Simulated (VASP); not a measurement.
Runs of VASP 6.6.1 on MgC2. The structure is that of space group P4_2/mnm (No. 136), or close to it. The cells are those of the table. 

```csv
potentials or basis,cell,cutoff (eV),second run,gap on the mesh (eV),pressure (GPa),largest force (eV/Å)
"VASP PAW PBE potentials, release 64 (Mg, C)","a = 4.103, b = 4.103, c = 5.179 Å, 6 atoms",520,-,2.70,-11.0,2.66
"VASP PAW PBE potentials, release 64 (Mg_sv, C)","a = 3.897, b = 3.897, c = 4.920 Å, 6 atoms",600,valence_matched,2.52,4.8,1.11
"VASP PAW PBE potentials, release 64 (Mg, C)","a = 3.842, b = 3.842, c = 4.850 Å, 6 atoms",520,-,2.46,11.0,(d)
"VASP PAW PBE potentials, release 64 (Mg, C)","a = 4.053, b = 4.053, c = 5.117 Å, 6 atoms",520,-,(a),-8.1,1.87
"VASP PAW PBE potentials, release 64 (Mg_sv, C)","a = 3.842, b = 3.842, c = 4.850 Å, 6 atoms",600,valence_matched,2.46,11.0,2.40
"VASP PAW PBE potentials, release 64 (Mg_sv, C)","a = 3.951, b = 3.951, c = 4.987 Å, 6 atoms",600,valence_matched,2.58,-0.4,0.02
"VASP PAW PBE potentials, release 64 (Mg, C)","a = 3.897, b = 3.897, c = 4.920 Å, 6 atoms",520,-,2.53,4.8,1.15
"VASP PAW PBE potentials, release 64 (Mg, C)","a = 4.003, b = 4.003, c = 5.053 Å, 6 atoms",520,-,(b),-4.6,(c)
"VASP PAW PBE potentials, release 64 (Mg, C)","a = 3.951, b = 3.951, c = 4.987 Å, 6 atoms",520,-,2.58,-0.4,0.01
"VASP PAW PBE potentials, release 64 (Mg, C)","a = 3.786, b = 3.786, c = 4.779 Å, 6 atoms",520,-,2.39,18.5,3.90
```

Alike in all rows: task single point; level PBE; no spin polarisation; k mesh 4 × 4 × 4; smearing gaussian 0.01 eV.

**Question.** Estimate the missing entries.

**Answer.** (a) 2.67; (b) 2.63; (c) 0.99; (d) 2.44.

Caveats: forces of over 1 eV/Å act on the atoms, so gaps and moduli don't describe the material at rest (some runs); the cutoff is under 1.25 times the usual one of these potentials, so pressure, stress and relaxed cells hold a basis-set (Pulay) error (some runs).

A k mesh can miss the band edges.

The runs don't all hold the same shells in valence.

A second look at the settings:

There is a fault in the input of some of the VASP runs behind these results. With these potentials the plane-wave cutoff is too low for an accurate stress. An incomplete basis shows most in the stress, where it acts as a false pressure (Pulay stress), and so also in a relaxed cell. The usual choice for stresses is about 1.3 times the largest ENMAX.

The runs in the next table were repeated with the change shown and all else as before. No other runs are compared here.

| run | change | quantity | first run | second run |
| --- | --- | --- | --- | --- |
| MgC2, PBE, 4×4×4 mesh, Mg_sv, input cell of 11.94 Å³ per atom | ENCUT 600 → 650 | pressure (GPa) | 10.99 | 10.78 |
| MgC2, PBE, 4×4×4 mesh, Mg_sv, input cell of 12.45 Å³ per atom | ENCUT 600 → 650 | pressure (GPa) | 4.77 | 4.58 |
| MgC2, PBE, 4×4×4 mesh, Mg_sv, input cell of 12.97 Å³ per atom | ENCUT 600 → 650 | gap on the k mesh (eV) | 2.58 | 2.58 |

As far as this setting goes, the second runs' values are the better ones. The other settings and the input cells are as before, and weren't tested. What the text above works out from the first values needs another look.

All runs used VASP 6.6.1, the later ones in a build with local bug fixes that don't change this comparison. The second runs took 17 s to 40 s each on one core of an Intel Xeon, on a shared host.

Command line of the runs: `mpirun -np 1 vasp_std > vasp.out`
